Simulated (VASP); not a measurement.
Crystal: Te.

```
Te
1.0
    -2.29322    2.25729    0.02306
     0.08918    0.02472   -6.32269
    -4.58348   -4.51164    0.08153
Te
4
Direct
  0.48142 0.75085 0.74411
  0.51688 0.24801 0.75475
  0.48961 0.75620 0.25612
  0.51210 0.24493 0.24502
```

| Item | Value |
| --- | --- |
| Program | VASP 6.6.1 |
| Task | relaxation of cell and atoms |
| Functional | PBE |
| Potentials or basis | VASP PAW PBE potentials, release 64 (Te) |
| Cutoff | 600 eV |
| k mesh | 6 × 4 × 4 |
| Occupations | gaussian, width 0.2 eV |
| Spin | no spin polarisation |

At the start: pressure 0.3 GPa; volume 32.70 Å³/atom.

**Question.** Where does the relaxation end?

**Answer.** Over 16 steps the energy falls by 29.1 meV/atom and the volume is 33.24 Å³/atom (+1.7 %); space group P-1 (No. 2, to 0.1 Å) before, Pmmm (No. 47, to 0.1 Å).

The path:
| step | energy change (eV) | largest force (eV/Å) | pressure (GPa) | volume (Å³) |
| --- | --- | --- | --- | --- |
| 1 | 0.0000 | 0.2372 | 0.31 | 130.80 |
| 2 | -0.0804 | 0.2484 | 0.09 | 131.94 |
| 3 | -0.1000 | 0.2252 | 0.16 | 132.68 |
| 4 | -0.1074 | 0.1318 | -0.19 | 133.52 |
| 5 | -0.1094 | 0.0675 | -0.48 | 134.29 |
| 6 | -0.1128 | 0.0551 | 0.04 | 132.95 |
| 7 | -0.1128 | 0.0545 | 0.00 | 133.01 |
| 8 | -0.1133 | 0.0492 | 0.01 | 132.94 |
| 9 | -0.1142 | 0.0369 | 0.03 | 132.74 |
| 10 | -0.1147 | 0.0343 | 0.03 | 132.74 |
| 11 | -0.1155 | 0.0297 | 0.04 | 132.75 |
| 12 | -0.1144 | 0.0423 | 0.08 | 132.76 |
| 13 | -0.1156 | 0.0296 | 0.05 | 132.76 |
| 14 | -0.1159 | 0.0261 | -0.02 | 132.92 |
| 15 | -0.1160 | 0.0247 | -0.11 | 133.11 |
| 16 | -0.1162 | 0.0210 | -0.07 | 132.97 |

Final structure:
```
Te
1.0
    -2.38565    2.37658   -0.00109
    -0.00979   -0.01628   -6.17966
    -4.53079   -4.50583   -0.02069
Te
4
Direct
  0.49708 0.74981 0.74983
  0.50247 0.25010 0.75023
  0.49634 0.75011 0.25024
  0.50411 0.24999 0.24970
```

Caveat: the highest band isn't always empty, so the run may have too few bands.

The PBE cell relaxation behind this (4 atoms in its input) took 7.5 min of wall time on one MPI rank of Intel Xeon 6975P-C (Granite Rapids). Launch command: `mpirun -np 1 vasp_std > vasp.out`. The host was shared, so the time is rough.

Follow-up:

There is a warning in the output of the VASP run above:

```
Your highest band is occupied at some k-points! Unless you are
performing a calculation for an insulator or semiconductor, without
unoccupied bands, you have included TOO FEW BANDS!! Please increase
the parameter NBANDS in file INCAR to ensure that the highest band
is unoccupied at all k-points. It is always recommended to include
a few unoccupied bands to accelerate the convergence of
molecular-dynamics runs (even for insulators or semiconductors),
since the presence of unoccupied bands improves wavefunction
prediction and helps to suppress 'band-crossings'.
```

With 16 bands the highest one wasn't always empty. A run without an empty band can't tell whether further states should be occupied, and if they should, its results are off.

The run was repeated with this line in the INCAR, all else as before:

```
NBANDS = 23
```

The warning no longer appears.

|  | first run | second run |
| --- | --- | --- |
| relaxed volume per atom (Å³) | 33.24 | 33.24 |

Here the values hardly move, which could only be known by checking.

Both runs used VASP 6.6.1, the later one in a build with local bug fixes. The second took 12 min on one core of an Intel Xeon 6975P-C, on a shared host.
